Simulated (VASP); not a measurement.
Wanted: the native input for a VASP 6.6.1 run.

```
Task                            : G0W0 quasiparticle levels
Functional                      : PBEsol
Potentials or basis             : VASP PAW PBE potentials, release 64 (Al_GW, Lu, N_GW)
Cutoff                          : 500 eV
k mesh                          : 2 × 2 × 2
Occupations                     : gaussian, width 0.01 eV
Spin                            : no spin polarisation
Dipole correction               : no
GW scheme                       : G0W0
GW iterations                   : 1
Cutoff of the response function : 60
Frequency points                : 48
Empty bands                     : 30
Further INCAR settings          : ALGO = EVGW0; EDIFF = 1e-08; NBANDS = 49
```

Crystal: LuAlN2.

```
Al Lu N
1.0
     1.57002    0.90645    5.06199
    -1.57002    0.90645    5.06199
     0.00000   -1.81290    5.06199
Al Lu N
1 1 2
Direct
  0.00000 0.00000 0.00000
  0.50000 0.50000 0.50000
  0.25952 0.25952 0.25952
  0.74048 0.74048 0.74048
```

The input as run:

POSCAR

```
LuAlN2
1.0
    1.5700210850      0.9064520961      5.0619872435
   -1.5700210850      0.9064520961      5.0619872435
    0.0000000000     -1.8129041922      5.0619872435
Al Lu N
1 1 2
Direct
    1.0000000000      0.0000000000      0.0000000000
    0.5000000000      0.5000000000      0.5000000000
    0.2595166145      0.2595166145      0.2595166145
    0.7404833855      0.7404833855      0.7404833855
```

INCAR.step1

```
  PREC = Accurate
  ENCUT = 500
  EDIFF = 1E-8
  ISMEAR = 0
  SIGMA = 0.01
  LREAL = F
  LASPH = T
  NELM = 100
  ALGO = Normal
  LWAVE = T
  LCHARG = F
  GGA = PS
```

INCAR.step2

```
  PREC = Accurate
  ENCUT = 500
  EDIFF = 1E-8
  ISMEAR = 0
  SIGMA = 0.01
  LREAL = F
  LASPH = T
  NELM = 1
  ALGO = Exact
  LWAVE = T
  LCHARG = F
  GGA = PS
  NBANDS = 49
  LOPTICS = T
  ISTART = 1
```

INCAR.step3

```
  PREC = Accurate
  ENCUT = 500
  EDIFF = 1E-8
  ISMEAR = 0
  SIGMA = 0.01
  LREAL = F
  LASPH = T
  ALGO = EVGW0
  LWAVE = F
  LCHARG = F
  GGA = PS
  NELMGW = 1
  NBANDS = 49
  ENCUTGW = 60.0
  NOMEGA = 48
  PRECFOCK = Fast
  ISTART = 1
  NBANDSGW = 27
```

KPOINTS

```
regular mesh
0
Gamma
  2 2 2
```

Potentials or basis: VASP PAW PBE potentials, release 64 (Al_GW, Lu, N_GW).

Launch:

```sh
$ cat potpaw_PBE.64/Al_GW/POTCAR potpaw_PBE.64/Lu/POTCAR potpaw_PBE.64/N_GW/POTCAR > POTCAR
$ cp INCAR.step1 INCAR
$ mpirun -np 1 vasp_std > vasp.out
$ cp INCAR.step2 INCAR
$ mpirun -np 1 vasp_std > vasp.out
$ cp INCAR.step3 INCAR
$ mpirun -np 1 vasp_std > vasp.out
```

It gave:

| Property | Result |
| --- | --- |
| Band gap on the k mesh, mean-field level | 0.24 eV, indirect (least direct gap 1.82 eV) |
| Quasiparticle gap | 1.17 eV |
| Least direct quasiparticle gap | 3.42 eV |

Caveat: the k points lie up to 1.17 Å⁻¹ apart; screening cutoff and mesh are small and nothing is extrapolated, so the quasiparticle values aren't converged; spin-orbit coupling is left out, which moves the levels of the heavy elements.

It took 48 s on 1 thread of AMD EPYC 9R45 96-Core Processor (Zen 5), on a shared host, peak memory 0.28 GiB.

Refining the calculation:

The output of the VASP run above holds a warning:

```
Automatic setting of frequency mesh for GW failed. Frequency mesh
properly not suitable for determining QP energies. Consider
increasing number of kpoints.
```

The frequency grid, with NOMEGA = 48 and OMEGAMAX left to VASP, is too coarse for a Kohn–Sham gap of 0.24 eV. The warning speaks of k-points, but it appears when OMEGAMAX/NOMEGA is more than about half the Kohn–Sham gap, and a denser frequency grid ends it on the same k mesh.

The run was repeated with these lines in the INCAR, and nothing else changed:

```
NOMEGA = 288
OMEGAMAX = 30
```

The warning no longer appears. A third run, with NOMEGA = 432, tests whether that is enough.

|  | first run | second run | third run |
| --- | --- | --- | --- |
| quasiparticle gap (eV) | 1.17 | 1.04 | 1.00 |
| least direct quasiparticle gap (eV) | 3.42 | 3.27 | 3.25 |

The coarse grid made the gap 0.13 eV wider than the second run's. Refining further moves it by only 0.04 eV, so about 1.00 eV is the value to keep from these settings. The k mesh, the bands and the response cutoff are unchanged, so this says nothing about their convergence.

All runs used VASP 6.6.1, the later ones in a build with local bug fixes that don't change this comparison. The second took 66 s on one core of an Intel Xeon 6975P-C, on a shared host.
